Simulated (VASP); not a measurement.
## ZrSe2: G0W0 quasiparticle levels with PBE

The system is ZrSe2.

```xyz
3
Lattice="3.7881 0.0000 0.0000 -1.8941 3.2806 0.0000 0.0000 0.0000 6.1801" Properties=species:S:1:pos:R:3 pbc="T T T"
Zr    0.0000    0.0000    0.0000
Se    0.0000    2.1871    1.5686
Se    1.8941    1.0935    4.6115
```

```yaml
Program: VASP 6.6.1
Task: G0W0 quasiparticle levels
Functional: PBE
Potentials_or_basis: VASP PAW PBE potentials, release 64 (Zr_sv_GW, Se_GW)
Cutoff: 500 eV
k_mesh: 6 × 6 × 4
Occupations: gaussian, width 0.01 eV
Spin: no spin polarisation
Dipole_correction: no
GW_scheme: G0W0
GW_iterations: 1
Cutoff_of_the_response_function: 150
Frequency_points: 48
Empty_bands: 102
Further_INCAR_settings: ALGO = EVGW0; EDIFF = 1e-08; NBANDS = 114
```

```yaml
Quasiparticle_gap: 1.20 eV
Least_direct_quasiparticle_gap: 2.12 eV
Band_gap_of_the_starting_levels_on_the_mesh: 0.29 eV
Least_direct_gap_of_the_starting_levels_on_the_mesh: 1.04 eV
```

It took 100 min on 1 thread of Intel Xeon 8259CL, with other jobs on the host, peak memory 2 GiB.

Caveat: screening cutoff and mesh are small and nothing is extrapolated, so the quasiparticle values aren't converged.

The run was launched with:

```sh
cat potpaw_PBE.64/Zr_sv_GW/POTCAR potpaw_PBE.64/Se_GW/POTCAR > POTCAR
cp INCAR.step1 INCAR
mpirun -np 1 vasp_std > vasp.out
cp INCAR.step2 INCAR
mpirun -np 1 vasp_std > vasp.out
cp INCAR.step3 INCAR
mpirun -np 1 vasp_std > vasp.out
```

Refining the calculation:

There is a warning in the output of the VASP run above:

```
Automatic setting of frequency mesh for GW failed. Frequency mesh
properly not suitable for determining QP energies. Consider
increasing number of kpoints.
```

The frequency grid, with NOMEGA = 48 and OMEGAMAX left to VASP, is too coarse for a Kohn–Sham gap of 0.29 eV. By default VASP stretches the grid to reach the deepest valence level, and Zr_sv_GW holds deep semicore states, so few points are left for the transitions near the gap. The warning speaks of k-points, but it appears when OMEGAMAX/NOMEGA is more than about half the Kohn–Sham gap, and a denser frequency grid ends it on the same k mesh.

So the calculation was run again with these lines in the INCAR, and nothing else changed:

```
NOMEGA = 224
OMEGAMAX = 30
```

The warning no longer appears. A third run, with NOMEGA = 336, tests whether that is enough.

|  | first run | second run | third run |
| --- | --- | --- | --- |
| quasiparticle gap (eV) | 1.20 | 1.01 | 1.00 |
| least direct quasiparticle gap (eV) | 2.12 | 1.91 | 1.89 |

The coarse grid made the gap 0.19 eV wider than the second run's. Refining further moves it by only 0.01 eV, so about 1.00 eV is the value to keep from these settings. The k mesh, the bands and the response cutoff are unchanged, so this says nothing about their convergence.

All runs used VASP 6.6.1, the later ones in a build with local bug fixes that don't change this comparison. The second took 46 min on one core of an Intel Xeon 6975P-C, on a shared host.
